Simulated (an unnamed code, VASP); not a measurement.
# IrPt2 (Pt-Ir-Pt stack, (100) layers): VASP beside the unnamed code

One calculation is typed for both programs; each brings its own data sets. How far apart do they land? The cell is taken from a series of runs on this material, whose earlier steps may have relaxed, scaled, displaced or heated it; both programs get it as it stands.

Method: plane waves, with VASP 6.6.1 beside it; PBE, in the unnamed code.

## Step 1: Set-up

The cell holds 3 atoms: 2 Pt and 1 Ir. Its edges and angles: a = 2.718 Å, b = 2.718 Å, c = 31.480 Å, α = 90.0°, β = 90.0°, γ = 90.0°. It derives from IrPt2. Vacuum lies along c.

## Step 2: unnamed code: zone-centre phonons, PBE

The unnamed code runs on its PAW soft_1 files.

Second derivatives magnify differences that forces hide, and they need a tight electronic threshold.

File input.yaml:

```yaml
crystal:
  lattice:
    - [2.7184921118, 0.0, 0.0]
    - [0.0, 2.7184921118, 0.0]
    - [0.0, 0.0, 31.479999768]
  atoms:
    - { symbol: Pt, position: [0.0, 0.0, 0.1746524221] }
    - { symbol: Ir, position: [0.5, 0.5, 0.2357052114] }
    - { symbol: Pt, position: [0.0, 0.0, 0.2967580007] }
  periodic: [true, true, false]
kpoints:
  mp_grid: { grid: [6, 6, 1] }
hamiltonian:
  xc: pbe
  pseudopotentials: { kind: paw, paw: { folder: soft_1 } }
scf:
  occupations: { method: methfessel_paxton, width: 0.2 }
output:
  eigenvalues: true
phonons:
  method: dfpt
  qmesh: [2, 2, 1]
  temperatures: { t_max: 1000, t_step: 50 }
  qpath:
    path: [[0.0, 0.0, 0.0], [0.0, 0.5, 0.0], [0.5, 0.5, 0.0], [0.0, 0.0, 0.0]]
    npoints: 10
```

On the command line:

```
$ dft run input.yaml --threads 8 --pin off --max-ram 20480MiB --backend cpu --events-out ev --progress --plain --runs-dir out
```

Numbers of over 12 decimals in the logs are rounded to 6 here.

What it wrote:

```text
Warning: crystal.symmetry: narrowed to the stabiliser of the run's FFT grids — unitary ops 16 → 8. A phonons.method: dfpt run fills in the rows of the dynamical matrix that it does not solve by its symmetry operations, which is exact only for operations that map its FFT grids onto themselves: filled in by any other, the frequencies could depend on the order in which like atoms are typed, or, by more than the grids' own error, on where the crystal sits among the grids' points. Excluded: 8 operations. The run can therefore solve more perturbations, solve them on more k-points, or both, and cost more. [rest of the remark cut]
Engine: dft, aarch64-unknown-linux-gnu
Pseudopotentials: kind: paw
Pseudopotential: Pt, paw, valence charge 18, recommended cutoff 420 eV (normal), soft_1/Pt.paw
Pseudopotential: Ir, paw, valence charge 17, recommended cutoff 420 eV (normal), soft_1/Ir.paw
Functional definition: PBE
  parameter kappa = 0.804
  parameter beta = 0.066725
  exchange = pbe_x(kappa = kappa, mu = beta*pi^2/3)
  correlation = pbe_c(beta = beta)
Crystal: 3 atoms, lattice volume = 232.643 Å³
Basis set: ecut = 420 eV, 4629 PW (Γ), exchange–correlation on 40×40×432 points (8 copies of the dense FFT grid, shifted against one another)
Bands: 32, of which v1, the nominal top of the filled ones, is band 27 counted from 1 (26 counted from 0)
Symmetry: 16 space group operations
k-points: 10 of 36 (irreducible under 8 space group operations)
Non-local potential: Pt, projectors of the file, l = 0: 3, l = 1: 2, l = 2: 2, l = 3: 1
Non-local potential: Ir, projectors of the file, l = 0: 3, l = 1: 2, l = 2: 2, l = 3: 1
PAW form: soft (Blöchl's): semilocal exchange-correlation on the pseudo side does not see the compensation charge
PAW one-centre angular grid: Pt, 590 points (default); XC on 64 Gauss nodes
PAW one-centre angular grid: Ir, 590 points (default); XC on 64 Gauss nodes
Initial density: superposition of atomic densities (neutral atoms: chi_scale 0, normalization atom)
Initial wavefunctions: pseudopotential atomic-orbital guess
Functional: x = pbe(κ = 0.804, μ = 0.219515), c = pbe(β = 0.066725)
SCF iter   1: F=—  HF=-36986.261468 eV  |F-HF|=—  |Δ(HF+E_count)|=         —  Δρ=5.25e-2  dr2=1.59e1  ethr=3.10e-3  ⟨swp⟩=13.8  Hψ=2432  notcnv=0
preconditioner: auto → LDOS  [insulator: Δε(μ)=0.152 eV  Ē_g=6.868 eV  σ=0.200 eV  W_gap=0.54  n_scr=20 (ndim 8)  ℏωp=13.1 eV  f_vac=0.753  D(μ)=3.12/eV (n_scr^D=14)  ε∞_Penn≈4.6  β→1.0]
SCF iter   2: F=—  HF=-36985.140562 eV  |F-HF|=—  |Δ(HF+E_count)|=    1.12e0  S|Δr|=    0.00e0  Δρ=3.21e-2  dr2=2.55e0  ethr=3.10e-3  ⟨swp⟩=4.2  Hψ=1017  notcnv=0  defer=5
SCF iter   3: F=—  HF=-36984.510437 eV  |F-HF|=—  |Δ(HF+E_count)|=   6.30e-1  S|Δr|=    0.00e0  Δρ=9.09e-3  dr2=5.76e-1  ethr=3.10e-3  ⟨swp⟩=3.1  Hψ=869  notcnv=0  defer=3
SCF iter   4: F=—  HF=-36984.460755 eV  |F-HF|=—  |Δ(HF+E_count)|=   4.97e-2  S|Δr|=    0.00e0  Δρ=3.61e-3  dr2=4.68e-2  ethr=1.09e-3  ⟨swp⟩=3.2  Hψ=652  notcnv=0  defer=3
SCF iter   5: F=—  HF=-36984.449628 eV  |F-HF|=—  |Δ(HF+E_count)|=   1.11e-2  S|Δr|=    0.00e0  Δρ=1.21e-3  dr2=6.15e-3  ethr=8.84e-5  ⟨swp⟩=4.0  Hψ=701  notcnv=0  defer=3
SCF iter   6: F=—  HF=-36984.449852 eV  |F-HF|=—  |Δ(HF+E_count)|=   2.24e-4  S|Δr|=    0.00e0  Δρ=3.89e-4  dr2=3.76e-4  ethr=1.16e-5  ⟨swp⟩=3.5  Hψ=768  notcnv=0  defer=3
SCF iter   7: F=—  HF=-36984.449754 eV  |F-HF|=—  |Δ(HF+E_count)|=   9.76e-5  S|Δr|=    0.00e0  Δρ=1.34e-4  dr2=2.47e-5  ethr=7.10e-7  ⟨swp⟩=4.3  Hψ=798  notcnv=0  defer=3
SCF iter   8: F=—  HF=-36984.449738 eV  |F-HF|=—  |Δ(HF+E_count)|=   1.58e-5  S|Δr|=    0.00e0  Δρ=2.14e-5  dr2=1.39e-6  ethr=4.67e-8  ⟨swp⟩=3.1  Hψ=725  notcnv=0  defer=3
SCF iter   9: F=—  HF=-36984.449731 eV  |F-HF|=—  |Δ(HF+E_count)|=   7.30e-6  S|Δr|=    0.00e0  Δρ=6.06e-6  dr2=2.99e-7  ethr=2.62e-9  ⟨swp⟩=4.3  Hψ=791  notcnv=0  defer=3
SCF iter  10: F=—  HF=-36984.449731 eV  |F-HF|=—  |Δ(HF+E_count)|=   3.73e-8  S|Δr|=    0.00e0  Δρ=1.91e-6  dr2=8.00e-9  ethr=5.64e-10  ⟨swp⟩=3.4  Hψ=648  notcnv=0  defer=3
SCF iter  11: F=—  HF=-36984.449731 eV  |F-HF|=—  |Δ(HF+E_count)|=   2.07e-8  S|Δr|=    0.00e0  Δρ=4.10e-7  dr2=3.80e-10  ethr=1.51e-11  ⟨swp⟩=3.7  Hψ=818  notcnv=0  defer=3
SCF iter  12: F=—  HF=-36984.449731 eV  |F-HF|=—  |Δ(HF+E_count)|=  8.15e-10  S|Δr|=    0.00e0  Δρ=8.56e-8  dr2=1.14e-11  ethr=1.00e-12  ⟨swp⟩=3.8  Hψ=774  notcnv=0  defer=3
SCF iter  13: F=-36984.449731 eV  HF=-36984.449731 eV  |F-HF|=7.28e-11  |Δ(HF+E_count)|=   3.19e-9  S|Δr|=    0.00e0  Δρ=2.91e-8  dr2=9.76e-13  ethr=1.00e-12  ⟨swp⟩=18.2  Hψ=2587  notcnv=0
SCF 1 converged in 13 iterations: F = -36984.449731 eV  dr2 = 9.76e-13
  greatest PAW one-centre occupation: 1.000 electrons in one spin orbital (limit 2), on the Pt atom at site 2 (counted from 0), in its partial waves of l = 0
phonons: the bands overlap, so this run is a metal and interpolates without the dipole-dipole term. If the crystal is really an insulator or semiconductor, its LO-TO splitting is missing
NSCF: frozen V_eff on 10 k-points
WARN: eigensolver did not converge (k=0): 1 band(s) unlocked after 2 eigensolves, warm-restarted (20 sweeps on the last) at ethr=2.13e-12 eV (storage-precision floor; scheduled 1.00e-12 eV) (lowest unlocked band 31, counted from 0; max residual 6.84e-4 eV among the unlocked bands, 6.84e-4 eV over every band; other slots of this pass that fall short are told together in one closing line; warning suppressed until the next SCF loop or pass starts)
WARN: eigensolver did not converge in 4 slots of this pass, the one above among them; of largest residual over every band (k=0): 1 band(s) unlocked (lowest unlocked band 31, counted from 0; max residual 6.84e-4 eV among the unlocked bands, 6.84e-4 eV over every band); of lowest unlocked band (k=0): band 31
NSCF: frozen V_eff on 16 k-points
DFPT response loops at q = (0, 0, 0) (fractional): preconditioner auto → none (partly filled bands, converged f_vac=0.752); β = 0.50; Broyden in place of MSR1
NSCF: frozen V_eff on 32 k-points
DFPT response loops at q = (0, -0.5, 0) (fractional): mixed as the last ones told, above
NSCF: frozen V_eff on 32 k-points
DFPT response loops at q = (-0.5, -0.5, 0) (fractional): mixed as the last ones told, above
SCF converged after 13 iterations
Stability not checked: this state was not tested for a lower state beside it, because cold or Methfessel-Paxton smearing, or corrected tetrahedra, fill the levels in a way that the test cannot read (fill_not_monotonic; see scf.lower_state_search)
Free energy (F): -36984.449731 eV
Harris-Foulkes:  -36984.449731 eV  (|F-HF|=7.28e-11)
Internal energy: -36984.460036 eV  (E = F + TS)
E sigma→0 (E₀):  -36984.452307 eV
Entropy (-TS):   0.010305 eV (3.435 meV/atom)
Fermi energy:    -5.643916 eV
--- Per-component energies (eV) ---
  E_band       = -1904.667596
  E_kinetic    = 1731.083343
  E_local      = -209979.680720  (includes V_loc(G=0)·N_el)
  E_nonlocal   = 597.880979
  E_hartree    = 103729.532113
  E_xc         = -692.616178
  E_vxc        = -796.206504  (∫ρ·V_xc dr)
  E_paw        = -28233.296511  (= ΣΔE_a)
  E_vpaw       = -916.811365  (= ΣTr[D̂ρ^β])
  E_aug_tail   = 0.002580  (compensation charges beyond the density's cutoff)
  E_ewald      = 95862.634358
  E_smearing   = 0.010305  (= −TS)
  E_closure    = 0.000000  (closes the sum)
  Σ components = -36984.449731   (vs F -36984.449731, Δ=0.00e0)
--- Band table (eV; the first three rows and the last of 10) ---
  k-point 0: bands = [... 23 lower, -7.2700, -6.5616, -6.1484, -6.0600, -5.1572, -5.1572, -5.0478, -3.9363, ... 1 higher]
  k-point 1: bands = [... 23 lower, -7.2435, -6.8079, -6.7303, -6.4363, -5.3572, -5.0158, -4.7068, -1.8458, ... 1 higher]
  k-point 2: bands = [... 23 lower, -7.5504, -7.1035, -6.1642, -6.0161, -5.5112, -5.2038, -2.8714, 0.2692, ... 1 higher]
  k-point 9: bands = [... 23 lower, -5.6408, -4.7132, -4.7109, -3.7843, -1.8263, -1.8263, 2.1909, 2.1909, ... 1 higher]
--- Phonons (Γ-DFPT): 6 representative perturbations + reference (Σ response iterations 32) ---
  ASR residual: 3.294e-4 → 0.000e0 eV/Å²; symmetrization residual: 3.865e-5 eV/Å²
  The last average, over the group as it would stand without the narrowing to the FFT grids, took up to 2.527e-5 eV/Å² of the zone centre's force constants
  ASR residual per site (eV/Å²): 8.00e-5 3.29e-4 1.31e-4
  Γ frequencies (cm⁻¹): 0.00 0.00 0.00 74.66 74.66 123.69 137.74 137.74 163.82
--- Phonons (arbitrary-q DFPT): 3 irreducible q on the 2×2×1 mesh ---
  q = [0.0000, 0.0000, 0.0000] (star 1, of the zone-centre solve; hermiticity 6.08e-6, symmetrization 3.00e-12, taken by the last average 1.99e-6): -0.00 -0.00 0.00 74.66 74.66 123.69 137.74 137.74 163.82
  q = [0.0000, -0.5000, 0.0000] (star 2, 9 solved perturbations on 16 of 36 k-point pairs; hermiticity 2.90e-6, symmetrization 3.65e-9, taken by the last average 8.63e-7): 82.56 83.78 95.98 101.08 109.59 134.60 170.79 173.30 214.24
  q = [-0.5000, -0.5000, 0.0000] (star 1, 6 solved perturbations in 78 linear systems a pass and spin channel, the states on 16 of 36 k-point pairs; hermiticity 2.13e-6, symmetrization 3.06e-9, taken by the last average 8.74e-7): 60.85 116.31 147.42 159.09 159.09 164.54 164.54 212.99 212.99
  sum rule: each row above includes the acoustic sum rule's correction from the zone centre's row sums; it moved no ω² by more than (0.68 cm⁻¹)²
  mesh force constants: q→R imaginary residual 8.96e-18; ASR residual 3.294e-4 → 0.000e0 eV/Å²; symmetrization residual 5.329e-15 eV/Å²
  interpolated dispersion: 31 rows × 9 modes
  density of states and harmonic sums: on the 24×24×1 q-mesh, interpolated from the force constants of a 2×2×1 supercell (no non-analytic term)
  largest difference from the sums on the solved wave vectors: F 1.65e-1 eV, S 2.29e-4 and C_V 6.42e-5 eV/K
  zero-point energy: 0.071506 eV/cell   skipped modes (ω ≤ 0): 3   left out of the sums: 5.79e-4 of the cell's modes: C_V's classical limit lies that fraction below 3 k_B per atom; for a crystal, a wire or a layer, F and S can be off by more, and a phonons.interpolated_qmesh denser along its periods is the remedy for the sampling
```

The job ended after 45 s (8 threads of Arm Neoverse V2, shared host; peak memory 1.1 GiB).

(Part 1 of 2 ends here.)

[Lines on the potential files, build, host, timing and source positions are cut from VASP's logs without a mark.]

[Logs are printed without paths, hosts, clocks, repeated set-up lines and the standing remarks that a program may print on its own settings, such as how far it seeks lower states.]

[Hosts, paths, dates, database ids (printed as entryN), source tags and the programs' standing remarks are cut or masked in the printed files.]

[VASP runs that did not converge can be left out without a line of their own.]
